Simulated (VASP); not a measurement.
# InAs: GW quasiparticle gap, part 5 of 6

How does the gap of InAs change from the starting functional to GW? The cell is of the zinc-blende type, one of the forms listed for this formula. The start is a cell from a database of measured crystal structures.

VASP 6.6.1, plane waves and PAW; the level of theory is named at each step.

So far, quasiparticle gap on the mesh (eV): step 6 (evGW0) 0.713. Also gap on the k-mesh (eV): step 4 (a start with a gap) 0.542.

The database entry behind the starting cell differs from later determinations by our own check (about 0.4 % short), so it need not match the best structure at ambient conditions.

## 7. QPGW0

This step: QPGW0 on HSE06; plane waves and PAW (In_d_GW, As_GW) (VASP 6.6.1).

Here the orbitals are updated too, by diagonalising a Hermitian self-energy in the bands up to NBANDSGW.

INCAR reads:

```
SYSTEM = InAs
PREC = Accurate
ENCUT = 300
ISMEAR = 0
SIGMA = 0.01
LREAL = .FALSE.
LHFCALC = .TRUE.
AEXX = 0.25
GGA = PE
HFSCREEN = 0.2
LASPH = .TRUE.
NBANDS = 360
PRECFOCK = Fast
ALGO = QPGW0
NELMGW = 4
ENCUTGW = 200
NOMEGA = 48
NBANDSGW = 32
LWAVE = .FALSE.
LCHARG = .FALSE.
```

POSCAR reads:

```
InAs
1.0
    0.0000000000      3.0180000000      3.0180000000
    3.0180000000      0.0000000000      3.0180000000
    3.0180000000      3.0180000000      0.0000000000
In As
1 1
Direct
    0.0000000000      0.0000000000      0.0000000000
    0.2500000000      0.2500000000      0.2500000000
```

KPOINTS reads:

```
Automatic mesh
0
Gamma
6 6 6
0 0 0
```

Potentials, in the order of the species: In_d_GW and As_GW (PBE family, release 64).

Run with:

```bash
> mpirun -np 8 vasp_std
```

Output:

```text
[banner, memory and clock lines left out]
running    8 mpi-ranks, on    1 nodes
 distrk:  each k-point on    8 cores,    1 groups
 distr:  one band on    1 cores,    8 groups

 POSCAR found type information on POSCAR InAs
 POSCAR found :  2 types and       2 ions
 [... a notice as in an earlier step ...]

 [... a notice as in an earlier step ...]

 LDA part: xc-table for (Slater+PW92), standard interpolation
 found WAVECAR, reading the header
 POSCAR, INCAR and KPOINTS ok, starting setup
 FFT: planning ... GRIDC
 FFT: planning ... GRID_SOFT
 FFT: planning ... GRID
 reading WAVECAR
 the WAVECAR file was read successfully
 initial charge from wavefunction
 available memory per node:     32.66 GB, setting MAXMEM to     33440

 The Fermi energy was updated, please check that it is located mid-gap
 values below the HOMO (VB) or above the LUMO (CB) will cause erroneous energies
 E-fermi :   3.4079

 calculate exact exchange contribution
 the WAVEDER file was read successfully
 [... a notice as in an earlier step ...]

energies w=
    0.000    0.000    0.249    0.000    0.496    0.000    0.742    0.000
    0.984    0.000    1.223    0.000    1.458    0.000    1.689    0.000
    1.915    0.000    2.137    0.000    2.355    0.000    2.570    0.000
    2.781    0.000    2.990    0.000    3.198    0.000    3.404    0.000
    3.611    0.000    3.818    0.000    4.027    0.000    4.239    0.000
    4.455    0.000    4.676    0.000    4.904    0.000    5.141    0.000
    5.387    0.000    5.646    0.000    5.920    0.000    6.211    0.000
    6.522    0.000    6.860    0.000    7.227    0.000    7.633    0.000
    8.083    0.000    8.588    0.000    9.161    0.000    9.822    0.000
   10.595    0.000   11.511    0.000   12.620    0.000   13.991    0.000
   15.733    0.000   18.020    0.000   21.156    0.000   25.710    0.000
   32.911    0.000   45.959    0.000   76.671    0.000  234.097    0.000
 responsefunction array rank=     368
 LDA part: xc-table for (Slater+PW92), standard interpolation

 min. memory requirement per mpi rank    808.6 MB, per node   6468.9 MB

 allocating   6 responsefunctions rank=   368
 shmem allocating  48 responsefunctions rank=   368
 response function shared by NCSHMEM nodes    1
 Doing            6  frequencies on each core in blocks of           48
NQ=   1    0.0000    0.0000    0.0000,
|.........|.........|.........|.........|.........|.........|.........|.........
 performed       1733000 updates of chi_q(r,r)
 total number of BLAS operations       1593.57 Gflops
NQ=   2    0.1667    0.0000    0.0000,
|.........|.........|.........|.........|.........|.........|.........|.........
 performed       5033000 updates of chi_q(r,r)
 total number of BLAS operations       4717.68 Gflops
NQ=   3    0.3333    0.0000    0.0000,
|.........|.........|.........|.........|.........|.........|.........|.........
 performed       8333000 updates of chi_q(r,r)
 total number of BLAS operations       8120.19 Gflops
NQ=   4    0.5000    0.0000    0.0000,
|.........|.........|.........|.........|.........|.........|.........|.........
 performed      11080000 updates of chi_q(r,r)
 total number of BLAS operations      10720.83 Gflops
NQ=   5    0.1667    0.1667    0.0000,
|.........|.........|.........|.........|.........|.........|.........|.........
 performed      14380000 updates of chi_q(r,r)
 total number of BLAS operations      13973.38 Gflops
NQ=   6    0.3333    0.1667    0.0000,
|.........|.........|.........|.........|.........|.........|.........|.........
 performed      19661000 updates of chi_q(r,r)
 total number of BLAS operations      19178.86 Gflops
NQ=   7    0.5000    0.1667    0.0000,
|.........|.........|.........|.........|.........|.........|.........|.........
 performed      24942000 updates of chi_q(r,r)
 total number of BLAS operations      24503.65 Gflops
NQ=   8   -0.3333    0.1667    0.0000,
|.........|.........|.........|.........|.........|.........|.........|.........
 performed      30223000 updates of chi_q(r,r)
 total number of BLAS operations      29738.83 Gflops
NQ=   9   -0.1667    0.1667    0.0000,
|.........|.........|.........|.........|.........|.........|.........|.........
 performed      34767000 updates of chi_q(r,r)
 total number of BLAS operations      34166.74 Gflops
NQ=  10    0.3333    0.3333    0.0000,
|.........|.........|.........|.........|.........|.........|.........|.........
 performed      38067000 updates of chi_q(r,r)
 total number of BLAS operations      37272.72 Gflops
NQ=  11    0.5000    0.3333    0.0000,
|.........|.........|.........|.........|.........|.........|.........|.........
 performed      43348000 updates of chi_q(r,r)
 total number of BLAS operations      42507.90 Gflops
NQ=  12   -0.3333    0.3333    0.0000,
|.........|.........|.........|.........|.........|.........|.........|.........
 performed      47892000 updates of chi_q(r,r)
 total number of BLAS operations      47037.90 Gflops
NQ=  13    0.5000    0.5000    0.0000,
|.........|.........|.........|.........|.........|.........|.........|.........
 performed      50316000 updates of chi_q(r,r)
 total number of BLAS operations      49306.56 Gflops
NQ=  14    0.5000    0.3333    0.1667,
|.........|.........|.........|.........|.........|.........|.........|.........
 performed      56288000 updates of chi_q(r,r)
 total number of BLAS operations      55193.29 Gflops
NQ=  15   -0.3333    0.3333    0.1667,
|.........|.........|.........|.........|.........|.........|.........|.........
 performed      61892000 updates of chi_q(r,r)
 total number of BLAS operations      61198.85 Gflops
NQ=  16   -0.3333    0.5000    0.1667,
|.........|.........|.........|.........|.........|.........|.........|.........
 performed      66459000 updates of chi_q(r,r)
 total number of BLAS operations      65934.18 Gflops
 resolving degeneracies of screened two electron integrals

 calculate QP shifts <psi_nk| G(iteration)W_0 |psi_nk>: iteration 1

 QP shifts <psi_nk| G(iteration)W_0 |psi_nk>: iteration 1
 NQ=           1  operations          48
 NQ=           2  operations           6
 NQ=           3  operations           6
 NQ=           4  operations          12
 NQ=           5  operations           8
 NQ=           6  operations           2
 NQ=           7  operations           2
 NQ=           8  operations           2
 NQ=           9  operations           4
 NQ=          10  operations           8
 NQ=          11  operations           2
 NQ=          12  operations           4
 NQ=          13  operations          16
 NQ=          14  operations           2
 NQ=          15  operations           2
 NQ=          16  operations           4
[...]
NQ=   4    0.5000    0.0000    0.0000,
|.........|.........|.........|.........|.........|.........|.........|.........
 performed      11080000 updates of chi_q(r,r)
 total number of BLAS operations      10720.83 Gflops
NQ=   5    0.1667    0.1667    0.0000,
|.........|.........|.........|.........|.........|.........|.........|.........
 performed      14380000 updates of chi_q(r,r)
 total number of BLAS operations      13973.38 Gflops
NQ=   6    0.3333    0.1667    0.0000,
|.........|.........|.........|.........|.........|.........|.........|.........
 performed      19661000 updates of chi_q(r,r)
 total number of BLAS operations      19178.86 Gflops
NQ=   7    0.5000    0.1667    0.0000,
|.........|.........|.........|.........|.........|.........|.........|.........
 performed      24942000 updates of chi_q(r,r)
 total number of BLAS operations      24503.65 Gflops
NQ=   8   -0.3333    0.1667    0.0000,
|.........|.........|.........|.........|.........|.........|.........|.........
 performed      30223000 updates of chi_q(r,r)
 total number of BLAS operations      29738.83 Gflops
NQ=   9   -0.1667    0.1667    0.0000,
|.........|.........|.........|.........|.........|.........|.........|.........
 performed      34767000 updates of chi_q(r,r)
 total number of BLAS operations      34166.74 Gflops
NQ=  10    0.3333    0.3333    0.0000,
|.........|.........|.........|.........|.........|.........|.........|.........
 performed      38067000 updates of chi_q(r,r)
 total number of BLAS operations      37272.72 Gflops
NQ=  11    0.5000    0.3333    0.0000,
|.........|.........|.........|.........|.........|.........|.........|.........
 performed      43348000 updates of chi_q(r,r)
 total number of BLAS operations      42507.90 Gflops
NQ=  12   -0.3333    0.3333    0.0000,
|.........|.........|.........|.........|.........|.........|.........|.........
 performed      47892000 updates of chi_q(r,r)
 total number of BLAS operations      47037.90 Gflops
NQ=  13    0.5000    0.5000    0.0000,
|.........|.........|.........|.........|.........|.........|.........|.........
 performed      50316000 updates of chi_q(r,r)
 total number of BLAS operations      49306.56 Gflops
NQ=  14    0.5000    0.3333    0.1667,
|.........|.........|.........|.........|.........|.........|.........|.........
 performed      56288000 updates of chi_q(r,r)
 total number of BLAS operations      55193.29 Gflops
NQ=  15   -0.3333    0.3333    0.1667,
|.........|.........|.........|.........|.........|.........|.........|.........
 performed      61892000 updates of chi_q(r,r)
 total number of BLAS operations      61198.85 Gflops
NQ=  16   -0.3333    0.5000    0.1667,
|.........|.........|.........|.........|.........|.........|.........|.........
 performed      66459000 updates of chi_q(r,r)
 total number of BLAS operations      65934.18 Gflops
 resolving degeneracies of screened two electron integrals

 QP shifts <psi_nk| G(iteration)W_0 |psi_nk>: iteration 3
 NQ=           1  operations          48
 NQ=           2  operations           6
 NQ=           3  operations           6
 NQ=           4  operations          12
 NQ=           5  operations           8
 NQ=           6  operations           2
 NQ=           7  operations           2
 NQ=           8  operations           2
 NQ=           9  operations           4
 NQ=          10  operations           8
 NQ=          11  operations           2
 NQ=          12  operations           4
 NQ=          13  operations          16
 NQ=          14  operations           2
 NQ=          15  operations           2
 NQ=          16  operations           4
 allocating   6 responsefunctions rank=   368
 shmem allocating  48 responsefunctions rank=   368
 response function shared by NCSHMEM nodes    1
 Doing            6  frequencies on each core in blocks of           48
NQ=   1    0.0000    0.0000    0.0000,
|.........|.........|.........|.........|.........|.........|.........|.........
 performed       1733000 updates of chi_q(r,r)
 total number of BLAS operations       1593.57 Gflops
NQ=   2    0.1667    0.0000    0.0000,
|.........|.........|.........|.........|.........|.........|.........|.........
 performed       5033000 updates of chi_q(r,r)
 total number of BLAS operations       4717.68 Gflops
NQ=   3    0.3333    0.0000    0.0000,
|.........|.........|.........|.........|.........|.........|.........|.........
 performed       8333000 updates of chi_q(r,r)
 total number of BLAS operations       8120.19 Gflops
NQ=   4    0.5000    0.0000    0.0000,
|.........|.........|.........|.........|.........|.........|.........|.........
 performed      11080000 updates of chi_q(r,r)
 total number of BLAS operations      10720.83 Gflops
NQ=   5    0.1667    0.1667    0.0000,
|.........|.........|.........|.........|.........|.........|.........|.........
 performed      14380000 updates of chi_q(r,r)
 total number of BLAS operations      13973.38 Gflops
NQ=   6    0.3333    0.1667    0.0000,
|.........|.........|.........|.........|.........|.........|.........|.........
 performed      19661000 updates of chi_q(r,r)
 total number of BLAS operations      19178.86 Gflops
NQ=   7    0.5000    0.1667    0.0000,
|.........|.........|.........|.........|.........|.........|.........|.........
 performed      24942000 updates of chi_q(r,r)
 total number of BLAS operations      24503.65 Gflops
NQ=   8   -0.3333    0.1667    0.0000,
|.........|.........|.........|.........|.........|.........|.........|.........
 performed      30223000 updates of chi_q(r,r)
 total number of BLAS operations      29738.83 Gflops
NQ=   9   -0.1667    0.1667    0.0000,
|.........|.........|.........|.........|.........|.........|.........|.........
 performed      34767000 updates of chi_q(r,r)
 total number of BLAS operations      34166.74 Gflops
NQ=  10    0.3333    0.3333    0.0000,
|.........|.........|.........|.........|.........|.........|.........|.........
 performed      38067000 updates of chi_q(r,r)
 total number of BLAS operations      37272.72 Gflops
NQ=  11    0.5000    0.3333    0.0000,
|.........|.........|.........|.........|.........|.........|.........|.........
 performed      43348000 updates of chi_q(r,r)
 total number of BLAS operations      42507.90 Gflops
NQ=  12   -0.3333    0.3333    0.0000,
|.........|.........|.........|.........|.........|.........|.........|.........
 performed      47892000 updates of chi_q(r,r)
 total number of BLAS operations      47037.90 Gflops
NQ=  13    0.5000    0.5000    0.0000,
|.........|.........|.........|.........|.........|.........|.........|.........
 performed      50316000 updates of chi_q(r,r)
 total number of BLAS operations      49306.56 Gflops
NQ=  14    0.5000    0.3333    0.1667,
|.........|.........|.........|.........|.........|.........|.........|.........
 performed      56288000 updates of chi_q(r,r)
 total number of BLAS operations      55193.29 Gflops
NQ=  15   -0.3333    0.3333    0.1667,
|.........|.........|.........|.........|.........|.........|.........|.........
 performed      61892000 updates of chi_q(r,r)
 total number of BLAS operations      61198.85 Gflops
NQ=  16   -0.3333    0.5000    0.1667,
|.........|.........|.........|.........|.........|.........|.........|.........
 performed      66459000 updates of chi_q(r,r)
 total number of BLAS operations      65934.18 Gflops
 resolving degeneracies of screened two electron integrals

 QP shifts <psi_nk| G(iteration)W_0 |psi_nk>: iteration 4
 NQ=           1  operations          48
 NQ=           2  operations           6
 NQ=           3  operations           6
 NQ=           4  operations          12
 NQ=           5  operations           8
 NQ=           6  operations           2
 NQ=           7  operations           2
 NQ=           8  operations           2
 NQ=           9  operations           4
 NQ=          10  operations           8
 NQ=          11  operations           2
 NQ=          12  operations           4
 NQ=          13  operations          16
 NQ=          14  operations           2
 NQ=          15  operations           2
 NQ=          16  operations           4
 entering main loop
```

Wall time 52 min (8 MPI ranks of Intel Xeon 6975P-C (Granite Rapids), shared host); peak memory 7.3 GiB; 6.8 h of CPU time.

## Following up the warning on the frequency grid

The main run discussed here is shown in an earlier part, not in this one.

Before these numbers are used, one warning in the log of the run of evGW0 on HSE06 for InAs with 360 bands and a gap of 0.713 eV needs an answer:

```text
 -----------------------------------------------------------------------------
|                                                                             |
|           W    W    AA    RRRRR   N    N  II  N    N   GGGG   !!!           |
|           W    W   A  A   R    R  NN   N  II  NN   N  G    G  !!!           |
|           W    W  A    A  R    R  N N  N  II  N N  N  G       !!!           |
|           W WW W  AAAAAA  RRRRR   N  N N  II  N  N N  G  GGG   !            |
|           WW  WW  A    A  R   R   N   NN  II  N   NN  G    G                |
|           W    W  A    A  R    R  N    N  II  N    N   GGGG   !!!           |
|                                                                             |
|     Automatic setting of frequency mesh for GW failed. Frequency mesh       |
|     properly not suitable for determining QP energies. Consider             |
|     increasing number of kpoints.                                           |
|                                                                             |
 -----------------------------------------------------------------------------
```

The input set NOMEGA = 48 and nothing else about the grid, which reaches 234 eV with a spacing of 0.77 eV near 10 eV. Its first step, 0.25 eV, is too large beside a starting gap of 0.54 eV. The warning suggests more k points, but the grid itself can be refined on the same mesh. A coarse grid also brings a wide broadening, because the default CSHIFT goes as OMEGAMAX/NOMEGA, and that shifts the quasiparticle levels.

The rerun takes more frequencies, sets the end of the grid's dense part (OMEGAMAX), and fixes CSHIFT so that grid and broadening can be tested one at a time. After a fresh ground state and empty bands, the GW step runs with these changes:

```diff
-NOMEGA = 48
+NOMEGA = 384
+MAXMEM = 1400
+OMEGAMAX = 30
+CSHIFT = 0.2
```

MAXMEM only caps each rank's memory. Started by `mpirun -np 30 vasp_std`, it gives these band edges in OUTCAR:

```text
 k-point   1 :       0.0000    0.0000    0.0000
  band No. old QP-enery  QP-energies   sigma(KS)   T+V_ion+V_H  V^pw_x(r,r')   Z            occupation Imag(sigma)
    ...
      9       2.8254       2.8218     -12.2902      15.1109     -13.1074       0.7569       2.0000       0.0207
     10       3.5360       3.5328     -10.4962      14.0281      -7.0119       0.7708       0.0000      -0.0599
```

The series that tests it:

| run | NOMEGA | OMEGAMAX (eV) | CSHIFT (eV) | spacing near 10 eV (eV) | grid warning | gap (eV) | wall time |
| --- | --- | --- | --- | --- | --- | --- | --- |
| first run | 48 | default | default | 0.77 | yes | 0.713 | 22 min |
| the same again | 48 | default | default | 0.77 | yes | 0.714 | 37 min |
| test | 192 | 30 | 0.4 | 0.20 | no | 0.746 | 33 min |
| test | 192 | 30 | 0.2 | 0.20 | no | 0.709 | 28 min |
| rerun | 384 | 30 | 0.2 | 0.15 | no | 0.711 | 40 min |
| test | 384 | 30 | 0.1 | 0.15 | no | 0.698 | 37 min |

Doubling the grid from 192 to 384 points moves the gap by 2 meV, and the warning is gone. Halving the broadening from 0.4 to 0.2 eV moves it by 38 meV, and halving it again by 13 meV. So the frequency integration is now good to about 0.03 eV. Differences are taken before rounding. The first run was on 8 MPI ranks of Intel Xeon 6975P-C (Granite Rapids), shared host. The new runs used another build of VASP 6.6.1, on 30 MPI ranks of AMD EPYC (Zen 4) in a virtual machine, shared host.

These two GW runs were repeated in this way:

| run | first gap (eV) | rerun (eV) | change (eV) | NOMEGA | last doubling (eV) | wall time, on various hosts |
| --- | --- | --- | --- | --- | --- | --- |
| evGW0 on HSE06 | 0.713 | 0.711 | -0.002 | 48 → 384 | +0.002 | 22 min (8 ranks) → 40 min (30 ranks) |
| QPGW0 on HSE06 (step 7) | 0.747 | 0.742 | -0.004 | 48 → 384 | -0.001 | 52 min (8 ranks) → 1.7 h (30 ranks) |

The gaps move by -0.004 to -0.002 eV. The reruns' values replace the first ones, but for the doubts below. Convergence in the bands, the response cutoff and the k mesh is a separate matter, which this test doesn't settle.

- QPGW0 on HSE06 (step 7). Iterated levels are sensitive to grid and broadening: over the finer runs of its series the gap ranges from 0.73 to 0.78 eV, so the rerun's is at least that uncertain.

[end of part 5 of 6]

[Lines on the potential files, build, host, timing and source positions are cut from VASP's logs without a mark.]

[Logs are printed without paths, hosts, clocks, repeated set-up lines and the standing remarks that a program may print on its own settings, such as how far it seeks lower states.]

[Hosts, paths, dates, database ids (printed as entryN), source tags and the programs' standing remarks are cut or masked in the printed files.]

[Pressures printed for these runs are not shown converged in the cutoff: they can be off by several GPa and have the wrong sign.]

[In band tables of VASP the shares of atoms and orbitals are scaled to a sum of 1 inside the atoms' spheres.]
